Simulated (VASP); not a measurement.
# Quasiparticle energies of HgS (Metacinnabar) in VASP, part 5 of 7

Aim: the quasiparticle gap of HgS (Metacinnabar), and what it costs to get it. The cell is of the zinc-blende type, one of the forms listed for this formula, which need not be the common one. The start is a cell from a database of measured crystal structures.

VASP 6.6.1, plane waves and PAW; the level of theory is named at each step.

So far, quasiparticle gap on the mesh (eV): step 6 (evGW0) 0.947. Also gap on the k-mesh (eV): step 4 (a start with a gap) 0.432.

### Step 7. evGW

This step: evGW on HSE06; plane waves and PAW (Hg_sv_GW, S_GW) (VASP 6.6.1).

The levels are updated in both G and W; wider gaps weaken the screening and open the gap further.

INCAR

```
SYSTEM = HgS
PREC = Accurate
ENCUT = 330
ISMEAR = 0
SIGMA = 0.01
LREAL = .FALSE.
LHFCALC = .TRUE.
AEXX = 0.25
GGA = PE
HFSCREEN = 0.2
LASPH = .TRUE.
NBANDS = 276
PRECFOCK = Fast
ALGO = EVGW
NELMGW = 4
ENCUTGW = 180
NOMEGA = 48
NBANDSGW = 24
LWAVE = .FALSE.
LCHARG = .FALSE.
```

POSCAR

```
HgS
1.0
    0.0000000000      2.9258500000      2.9258500000
    2.9258500000      0.0000000000      2.9258500000
    2.9258500000      2.9258500000      0.0000000000
Hg S
1 1
Direct
    0.0000000000      0.0000000000      0.0000000000
    0.7500000000      0.7500000000      0.7500000000
```

KPOINTS

```
Automatic mesh
0
Gamma
6 6 6
0 0 0
```

Potentials, in the order of the species: Hg_sv_GW and S_GW (LDA family, release 64).

Started as:

```console
$ mpirun -np 4 vasp_std
```

Output:

```text
[banner, memory and clock lines left out]
running    4 mpi-ranks, on    1 nodes
 distrk:  each k-point on    4 cores,    1 groups
 distr:  one band on    1 cores,    4 groups

 POSCAR found type information on POSCAR HgS
 POSCAR found :  2 types and       2 ions
 [... a notice as in an earlier step ...]

 [... a notice as in an earlier step ...]

 LDA part: xc-table for (Slater+PW92), standard interpolation
 found WAVECAR, reading the header
 POSCAR, INCAR and KPOINTS ok, starting setup
 FFT: planning ... GRIDC
 FFT: planning ... GRID_SOFT
 FFT: planning ... GRID
 reading WAVECAR
 the WAVECAR file was read successfully
 initial charge from wavefunction
 available memory per node:    130.37 GB, setting MAXMEM to    133496

 The Fermi energy was updated, please check that it is located mid-gap
 values below the HOMO (VB) or above the LUMO (CB) will cause erroneous energies
 E-fermi :   3.3221

 calculate exact exchange contribution
 the WAVEDER file was read successfully
 [... a notice as in an earlier step ...]

energies w=
    0.000    0.000    1.732    0.000    3.457    0.000    5.169    0.000
    6.862    0.000    8.531    0.000   10.175    0.000   11.789    0.000
   13.375    0.000   14.931    0.000   16.461    0.000   17.965    0.000
   19.447    0.000   20.911    0.000   22.361    0.000   23.802    0.000
   25.238    0.000   26.675    0.000   28.120    0.000   29.577    0.000
   31.054    0.000   32.559    0.000   34.099    0.000   35.684    0.000
   37.323    0.000   39.029    0.000   40.814    0.000   42.694    0.000
   44.686    0.000   46.811    0.000   49.096    0.000   51.569    0.000
   54.270    0.000   57.244    0.000   60.550    0.000   64.262    0.000
   68.477    0.000   73.321    0.000   78.966    0.000   85.646    0.000
   93.694    0.000  103.593    0.000  116.080    0.000  132.326    0.000
  154.320    0.000  185.726    0.000  234.119    0.000  318.103    0.000
 responsefunction array rank=     288
 LDA part: xc-table for (Slater+PW92), standard interpolation

 min. memory requirement per mpi rank    542.5 MB, per node   2170.2 MB

 allocating  12 responsefunctions rank=   288
 shmem allocating  48 responsefunctions rank=   288
 response function shared by NCSHMEM nodes    1
 Doing           12  frequencies on each core in blocks of           48
NQ=   1    0.0000    0.0000    0.0000,
|.........|.........|.........|.........|.........|.........|.........|.........
 performed       1688000 updates of chi_q(r,r)
 total number of BLAS operations       1082.15 Gflops
NQ=   2    0.1667    0.0000    0.0000,
|.........|.........|.........|.........|.........|.........|.........|.........
 performed       4277000 updates of chi_q(r,r)
 total number of BLAS operations       2671.87 Gflops
NQ=   3    0.3333    0.0000    0.0000,
|.........|.........|.........|.........|.........|.........|.........|.........
 performed       6866000 updates of chi_q(r,r)
 total number of BLAS operations       4307.84 Gflops
NQ=   4    0.5000    0.0000    0.0000,
|.........|.........|.........|.........|.........|.........|.........|.........
 performed       9137000 updates of chi_q(r,r)
 total number of BLAS operations       5652.51 Gflops
NQ=   5    0.1667    0.1667    0.0000,
|.........|.........|.........|.........|.........|.........|.........|.........
 performed      11726000 updates of chi_q(r,r)
 total number of BLAS operations       7311.85 Gflops
NQ=   6    0.3333    0.1667    0.0000,
|.........|.........|.........|.........|.........|.........|.........|.........
 performed      15455000 updates of chi_q(r,r)
 total number of BLAS operations       9752.10 Gflops
NQ=   7    0.5000    0.1667    0.0000,
|.........|.........|.........|.........|.........|.........|.........|.........
 performed      19184000 updates of chi_q(r,r)
 total number of BLAS operations      11910.87 Gflops
NQ=   8   -0.3333    0.1667    0.0000,
|.........|.........|.........|.........|.........|.........|.........|.........
 performed      22913000 updates of chi_q(r,r)
 total number of BLAS operations      14134.32 Gflops
NQ=   9   -0.1667    0.1667    0.0000,
|.........|.........|.........|.........|.........|.........|.........|.........
 performed      26218000 updates of chi_q(r,r)
 total number of BLAS operations      16192.58 Gflops
NQ=  10    0.3333    0.3333    0.0000,
|.........|.........|.........|.........|.........|.........|.........|.........
 performed      28807000 updates of chi_q(r,r)
 total number of BLAS operations      17748.06 Gflops
NQ=  11    0.5000    0.3333    0.0000,
|.........|.........|.........|.........|.........|.........|.........|.........
 performed      32536000 updates of chi_q(r,r)
 total number of BLAS operations      19955.25 Gflops
NQ=  12   -0.3333    0.3333    0.0000,
|.........|.........|.........|.........|.........|.........|.........|.........
 performed      35841000 updates of chi_q(r,r)
 total number of BLAS operations      21854.41 Gflops
NQ=  13    0.5000    0.5000    0.0000,
|.........|.........|.........|.........|.........|.........|.........|.........
 performed      37927000 updates of chi_q(r,r)
 total number of BLAS operations      22931.27 Gflops
NQ=  14    0.5000    0.3333    0.1667,
|.........|.........|.........|.........|.........|.........|.........|.........
 performed      42053000 updates of chi_q(r,r)
 total number of BLAS operations      25409.74 Gflops
NQ=  15   -0.3333    0.3333    0.1667,
|.........|.........|.........|.........|.........|.........|.........|.........
 performed      45967000 updates of chi_q(r,r)
 total number of BLAS operations      27760.91 Gflops
NQ=  16   -0.3333    0.5000    0.1667,
|.........|.........|.........|.........|.........|.........|.........|.........
 performed      49285000 updates of chi_q(r,r)
 total number of BLAS operations      29639.32 Gflops
 resolving degeneracies of screened two electron integrals

 calculate QP shifts <psi_nk| G(iteration)W_0 |psi_nk>: iteration 1
 allocating  12 responsefunctions rank=   288
 shmem allocating  48 responsefunctions rank=   288
 response function shared by NCSHMEM nodes    1
 Doing           12  frequencies on each core in blocks of           48
NQ=   1    0.0000    0.0000    0.0000,
|.........|.........|.........|.........|.........|.........|.........|.........
 performed       1688000 updates of chi_q(r,r)
 total number of BLAS operations       1082.15 Gflops
NQ=   2    0.1667    0.0000    0.0000,
|.........|.........|.........|.........|.........|.........|.........|.........
 performed       4277000 updates of chi_q(r,r)
 total number of BLAS operations       2671.87 Gflops
NQ=   3    0.3333    0.0000    0.0000,
[...]
total number of BLAS operations      27760.91 Gflops
NQ=  16   -0.3333    0.5000    0.1667,
|.........|.........|.........|.........|.........|.........|.........|.........
 performed      49285000 updates of chi_q(r,r)
 total number of BLAS operations      29639.32 Gflops
 resolving degeneracies of screened two electron integrals

 calculate QP shifts <psi_nk| G(iteration)W_0 |psi_nk>: iteration 2
 allocating  12 responsefunctions rank=   288
 shmem allocating  48 responsefunctions rank=   288
 response function shared by NCSHMEM nodes    1
 Doing           12  frequencies on each core in blocks of           48
NQ=   1    0.0000    0.0000    0.0000,
|.........|.........|.........|.........|.........|.........|.........|.........
 performed       1688000 updates of chi_q(r,r)
 total number of BLAS operations       1082.15 Gflops
NQ=   2    0.1667    0.0000    0.0000,
|.........|.........|.........|.........|.........|.........|.........|.........
 performed       4277000 updates of chi_q(r,r)
 total number of BLAS operations       2671.87 Gflops
NQ=   3    0.3333    0.0000    0.0000,
|.........|.........|.........|.........|.........|.........|.........|.........
 performed       6866000 updates of chi_q(r,r)
 total number of BLAS operations       4307.84 Gflops
NQ=   4    0.5000    0.0000    0.0000,
|.........|.........|.........|.........|.........|.........|.........|.........
 performed       9137000 updates of chi_q(r,r)
 total number of BLAS operations       5652.51 Gflops
NQ=   5    0.1667    0.1667    0.0000,
|.........|.........|.........|.........|.........|.........|.........|.........
 performed      11726000 updates of chi_q(r,r)
 total number of BLAS operations       7311.85 Gflops
NQ=   6    0.3333    0.1667    0.0000,
|.........|.........|.........|.........|.........|.........|.........|.........
 performed      15455000 updates of chi_q(r,r)
 total number of BLAS operations       9752.10 Gflops
NQ=   7    0.5000    0.1667    0.0000,
|.........|.........|.........|.........|.........|.........|.........|.........
 performed      19184000 updates of chi_q(r,r)
 total number of BLAS operations      11910.87 Gflops
NQ=   8   -0.3333    0.1667    0.0000,
|.........|.........|.........|.........|.........|.........|.........|.........
 performed      22913000 updates of chi_q(r,r)
 total number of BLAS operations      14134.32 Gflops
NQ=   9   -0.1667    0.1667    0.0000,
|.........|.........|.........|.........|.........|.........|.........|.........
 performed      26218000 updates of chi_q(r,r)
 total number of BLAS operations      16192.58 Gflops
NQ=  10    0.3333    0.3333    0.0000,
|.........|.........|.........|.........|.........|.........|.........|.........
 performed      28807000 updates of chi_q(r,r)
 total number of BLAS operations      17748.06 Gflops
NQ=  11    0.5000    0.3333    0.0000,
|.........|.........|.........|.........|.........|.........|.........|.........
 performed      32536000 updates of chi_q(r,r)
 total number of BLAS operations      19955.25 Gflops
NQ=  12   -0.3333    0.3333    0.0000,
|.........|.........|.........|.........|.........|.........|.........|.........
 performed      35841000 updates of chi_q(r,r)
 total number of BLAS operations      21854.41 Gflops
NQ=  13    0.5000    0.5000    0.0000,
|.........|.........|.........|.........|.........|.........|.........|.........
 performed      37927000 updates of chi_q(r,r)
 total number of BLAS operations      22931.27 Gflops
NQ=  14    0.5000    0.3333    0.1667,
|.........|.........|.........|.........|.........|.........|.........|.........
 performed      42053000 updates of chi_q(r,r)
 total number of BLAS operations      25409.74 Gflops
NQ=  15   -0.3333    0.3333    0.1667,
|.........|.........|.........|.........|.........|.........|.........|.........
 performed      45967000 updates of chi_q(r,r)
 total number of BLAS operations      27760.91 Gflops
NQ=  16   -0.3333    0.5000    0.1667,
|.........|.........|.........|.........|.........|.........|.........|.........
 performed      49285000 updates of chi_q(r,r)
 total number of BLAS operations      29639.32 Gflops
 resolving degeneracies of screened two electron integrals

 calculate QP shifts <psi_nk| G(iteration)W_0 |psi_nk>: iteration 3
 allocating  12 responsefunctions rank=   288
 shmem allocating  48 responsefunctions rank=   288
 response function shared by NCSHMEM nodes    1
 Doing           12  frequencies on each core in blocks of           48
NQ=   1    0.0000    0.0000    0.0000,
|.........|.........|.........|.........|.........|.........|.........|.........
 performed       1688000 updates of chi_q(r,r)
 total number of BLAS operations       1082.15 Gflops
NQ=   2    0.1667    0.0000    0.0000,
|.........|.........|.........|.........|.........|.........|.........|.........
 performed       4277000 updates of chi_q(r,r)
 total number of BLAS operations       2671.87 Gflops
NQ=   3    0.3333    0.0000    0.0000,
|.........|.........|.........|.........|.........|.........|.........|.........
 performed       6866000 updates of chi_q(r,r)
 total number of BLAS operations       4307.84 Gflops
NQ=   4    0.5000    0.0000    0.0000,
|.........|.........|.........|.........|.........|.........|.........|.........
 performed       9137000 updates of chi_q(r,r)
 total number of BLAS operations       5652.51 Gflops
NQ=   5    0.1667    0.1667    0.0000,
|.........|.........|.........|.........|.........|.........|.........|.........
 performed      11726000 updates of chi_q(r,r)
 total number of BLAS operations       7311.85 Gflops
NQ=   6    0.3333    0.1667    0.0000,
|.........|.........|.........|.........|.........|.........|.........|.........
 performed      15455000 updates of chi_q(r,r)
 total number of BLAS operations       9752.10 Gflops
NQ=   7    0.5000    0.1667    0.0000,
|.........|.........|.........|.........|.........|.........|.........|.........
 performed      19184000 updates of chi_q(r,r)
 total number of BLAS operations      11910.87 Gflops
NQ=   8   -0.3333    0.1667    0.0000,
|.........|.........|.........|.........|.........|.........|.........|.........
 performed      22913000 updates of chi_q(r,r)
 total number of BLAS operations      14134.32 Gflops
NQ=   9   -0.1667    0.1667    0.0000,
|.........|.........|.........|.........|.........|.........|.........|.........
 performed      26218000 updates of chi_q(r,r)
 total number of BLAS operations      16192.58 Gflops
NQ=  10    0.3333    0.3333    0.0000,
|.........|.........|.........|.........|.........|.........|.........|.........
 performed      28807000 updates of chi_q(r,r)
 total number of BLAS operations      17748.06 Gflops
NQ=  11    0.5000    0.3333    0.0000,
|.........|.........|.........|.........|.........|.........|.........|.........
 performed      32536000 updates of chi_q(r,r)
 total number of BLAS operations      19955.25 Gflops
NQ=  12   -0.3333    0.3333    0.0000,
|.........|.........|.........|.........|.........|.........|.........|.........
 performed      35841000 updates of chi_q(r,r)
 total number of BLAS operations      21854.41 Gflops
NQ=  13    0.5000    0.5000    0.0000,
|.........|.........|.........|.........|.........|.........|.........|.........
 performed      37927000 updates of chi_q(r,r)
 total number of BLAS operations      22931.27 Gflops
NQ=  14    0.5000    0.3333    0.1667,
|.........|.........|.........|.........|.........|.........|.........|.........
 performed      42053000 updates of chi_q(r,r)
 total number of BLAS operations      25409.74 Gflops
NQ=  15   -0.3333    0.3333    0.1667,
|.........|.........|.........|.........|.........|.........|.........|.........
 performed      45967000 updates of chi_q(r,r)
 total number of BLAS operations      27760.91 Gflops
NQ=  16   -0.3333    0.5000    0.1667,
|.........|.........|.........|.........|.........|.........|.........|.........
 performed      49285000 updates of chi_q(r,r)
 total number of BLAS operations      29639.32 Gflops
 resolving degeneracies of screened two electron integrals

 calculate QP shifts <psi_nk| G(iteration)W_0 |psi_nk>: iteration 4
 entering main loop
```

Run time: 34 min. Hardware: 4 MPI ranks of Intel Xeon 6975P-C (Granite Rapids), shared host; peak memory 2.5 GiB.

### A fault in the set-up: too few frequencies

Before these numbers are used, one warning in the log of the run of step 7 needs an answer:

```text
 -----------------------------------------------------------------------------
|                                                                             |
|           W    W    AA    RRRRR   N    N  II  N    N   GGGG   !!!           |
|           W    W   A  A   R    R  NN   N  II  NN   N  G    G  !!!           |
|           W    W  A    A  R    R  N N  N  II  N N  N  G       !!!           |
|           W WW W  AAAAAA  RRRRR   N  N N  II  N  N N  G  GGG   !            |
|           WW  WW  A    A  R   R   N   NN  II  N   NN  G    G                |
|           W    W  A    A  R    R  N    N  II  N    N   GGGG   !!!           |
|                                                                             |
|     Automatic setting of frequency mesh for GW failed. Frequency mesh       |
|     properly not suitable for determining QP energies. Consider             |
|     increasing number of kpoints.                                           |
|                                                                             |
 -----------------------------------------------------------------------------
```

NOMEGA = 48 has to cover frequencies up to 318 eV, and near 10 eV its points are 1.64 eV apart. Its first step, 1.73 eV, is too large beside a starting gap of 0.43 eV. The warning suggests more k points, but the grid itself can be refined on the same mesh. A coarse grid also brings a wide broadening, because the default CSHIFT goes as OMEGAMAX/NOMEGA, and that shifts the quasiparticle levels.

The rerun takes more frequencies, sets the end of the grid's dense part (OMEGAMAX), and fixes CSHIFT so that grid and broadening can be tested one at a time. After a fresh ground state and empty bands, the GW step runs with these changes:

```diff
-NOMEGA = 48
+NOMEGA = 384
+MAXMEM = 1400
+OMEGAMAX = 30
+CSHIFT = 0.2
```

MAXMEM only caps each rank's memory. Started by `mpirun -np 12 vasp_std`, it gives these band edges in OUTCAR:

```text
 k-point   1 :       0.0000    0.0000    0.0000
  band No. old QP-enery  QP-energies   sigma(KS)   T+V_ion+V_H  V^pw_x(r,r')   Z            occupation Imag(sigma)
    ...
     13       2.9825       2.9818     -16.5365      19.5180     -18.2871       0.7241       2.0000       0.0538
     14       3.3394       3.3378     -11.6184      14.9557      -8.1696       0.7500       0.0000      -0.0599
```

The series that tests it:

| run | NOMEGA | OMEGAMAX (eV) | CSHIFT (eV) | spacing near 10 eV (eV) | grid warning | gap (eV) | wall time |
| --- | --- | --- | --- | --- | --- | --- | --- |
| first run | 48 | default | default | 1.64 | yes | 0.955 | 34 min |
| the same again | 48 | default | default | 1.64 | yes | 0.955 | 36 min |
| test | 192 | 30 | 0.4 | 0.16 | no | 0.430 | 36 min |
| test | 192 | 30 | 0.2 | 0.16 | no | 0.358 | 36 min |
| rerun | 384 | 30 | 0.2 | 0.15 | no | 0.356 | 51 min |
| test | 384 | 30 | 0.1 | 0.15 | no | 0.321 | 62 min |

Doubling the grid from 192 to 384 points moves the gap by 2 meV, and the warning is gone. By the logs the larger grid is hardly any finer near 10 eV, so it doesn't test the spacing there. Halving the broadening from 0.4 to 0.2 eV moves it by 72 meV, and halving it again by 35 meV. So the frequency integration is still uncertain by about 0.08 eV. The first run was on 4 MPI ranks of Intel Xeon 6975P-C (Granite Rapids), shared host. The new runs used another build of VASP 6.6.1, on 12 MPI ranks of AMD EPYC (Zen 4) in a virtual machine, shared host.

Both GW runs, repeated in this way:

| run | first gap (eV) | rerun (eV) | change (eV) | NOMEGA | last doubling (eV) | wall time, on various hosts |
| --- | --- | --- | --- | --- | --- | --- |
| evGW0 on HSE06 | 0.947 | 0.361 | -0.587 | 48 → 384 | -0.001 | 37 min (4 ranks) → 56 min (12 ranks) |
| evGW on HSE06 (step 7) | 0.955 | 0.356 | -0.599 | 48 → 384 | -0.002 | 34 min (4 ranks) → 51 min (12 ranks) |

The coarse grids put every gap too high, by 0.59 to 0.60 eV. The reruns' values replace them. Differences between these gaps change by up to 0.012 eV. Any other number above that rests on the quasiparticle levels is still that of the coarse grid. Convergence in the bands, the response cutoff and the k mesh is a separate matter, which this test doesn't settle.

[end of part 5 of 7]

[Lines on the potential files, build, host, timing and source positions are cut from VASP's logs without a mark.]

[Logs are printed without paths, hosts, clocks, repeated set-up lines and the standing remarks that a program may print on its own settings, such as how far it seeks lower states.]

[Hosts, paths, dates, database ids (printed as entryN), source tags and the programs' standing remarks are cut or masked in the printed files.]

[Pressures printed for these runs are not shown converged in the cutoff: they can be off by several GPa and have the wrong sign.]

[In band tables of VASP the shares of atoms and orbitals are scaled to a sum of 1 inside the atoms' spheres.]
